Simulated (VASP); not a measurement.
Crystal: Ir.

```
CELL_PARAMETERS angstrom
2.79895 0.00000 0.00000
-1.39948 2.42396 0.00000
0.00000 0.00000 9.02718
ATOMIC_POSITIONS crystal
Ir 0.00000 0.00000 0.00000
Ir 0.00000 0.00000 0.50000
Ir 0.33333 0.66667 0.75000
Ir 0.66667 0.33333 0.25000
```

The cell was built by a generator and needn't be a form met in nature.

```yaml
Program: VASP 6.6.1
Task: relaxation of cell and atoms
Functional: PBEsol
Potentials_or_basis: VASP PAW PBE potentials, release 64 (Ir)
Cutoff: 600 eV
k_mesh: 9 × 9 × 2
Occupations: gaussian, width 0.1 eV
Spin: no spin polarisation
```

At the start: pressure -25.5 GPa; volume 15.31 Å³/atom.

Where does the relaxation end?

Over 10 steps the energy falls by 103.5 meV/atom and the volume is 14.12 Å³/atom (-7.8 %); space group P6_3/mmc (No. 194, to 0.05 Å).

Step by step:
```csv
step,energy change (eV),largest force (eV/Å),pressure (GPa),volume (Å³)
1,0.0000,0.0000,-25.49,61.25
2,7.5337,0.0000,235.91,42.09
3,-0.4065,0.0000,-3.83,57.04
4,-0.4124,0.0000,-1.45,56.69
5,-0.4134,0.0000,0.01,56.47
6,-0.4132,0.0000,0.65,56.38
7,-0.4115,0.0000,-2.08,56.77
8,-0.4139,0.0000,-0.31,56.52
9,-0.4138,0.0000,0.47,56.40
10,-0.4141,0.0000,0.01,56.47
```

Final structure:
```yaml
crystal:
  lattice:
    - [2.71983, 0.00000, 0.00000]
    - [-1.35992, 2.35545, 0.00000]
    - [0.00000, 0.00000, 8.81431]
  atoms:
    - { symbol: Ir, position: [0.00000, 0.00000, 0.00000] }
    - { symbol: Ir, position: [0.00000, 0.00000, 0.50000] }
    - { symbol: Ir, position: [0.33333, 0.66667, 0.75000] }
    - { symbol: Ir, position: [0.66667, 0.33333, 0.25000] }
```

Caveat: the PAW data sets were made with another functional, which shifts forces and pressure a little.

The PBEsol cell relaxation behind this (4 atoms in its input) took 1.7 min of wall time on one MPI rank of Intel Xeon 6975P-C (Granite Rapids). Command: `mpirun -np 1 vasp_std > vasp.out`. The host was shared with other jobs.

Checking the settings:

There is a warning in the output of the VASP run above:

```
Your highest band is occupied at some k-points! Unless you are
performing a calculation for an insulator or semiconductor, without
unoccupied bands, you have included TOO FEW BANDS!! Please increase
the parameter NBANDS in file INCAR to ensure that the highest band
is unoccupied at all k-points. It is always recommended to include
a few unoccupied bands to accelerate the convergence of
molecular-dynamics runs (even for insulators or semiconductors),
since the presence of unoccupied bands improves wavefunction
prediction and helps to suppress 'band-crossings'.
```

With 22 bands the highest one wasn't always empty. A run without an empty band can't tell whether further states should be occupied, and if they should, its results are off.

So the calculation was run again with this line in the INCAR, and nothing else changed:

```
NBANDS = 31
```

The warning no longer appears.

|  | first run | second run |
| --- | --- | --- |
| relaxed volume per atom (Å³) | 14.12 | 14.12 |
| relaxed length of the first cell vector (Å) | 2.720 | 2.720 |
| relaxed length of the third cell vector (Å) | 8.814 | 8.814 |

Here the values hardly move, which could only be known by checking.

Both runs used VASP 6.6.1, the later one in a build with local bug fixes. The second took 5.3 min on one core of an Intel Xeon Platinum 8375C, on a shared host.
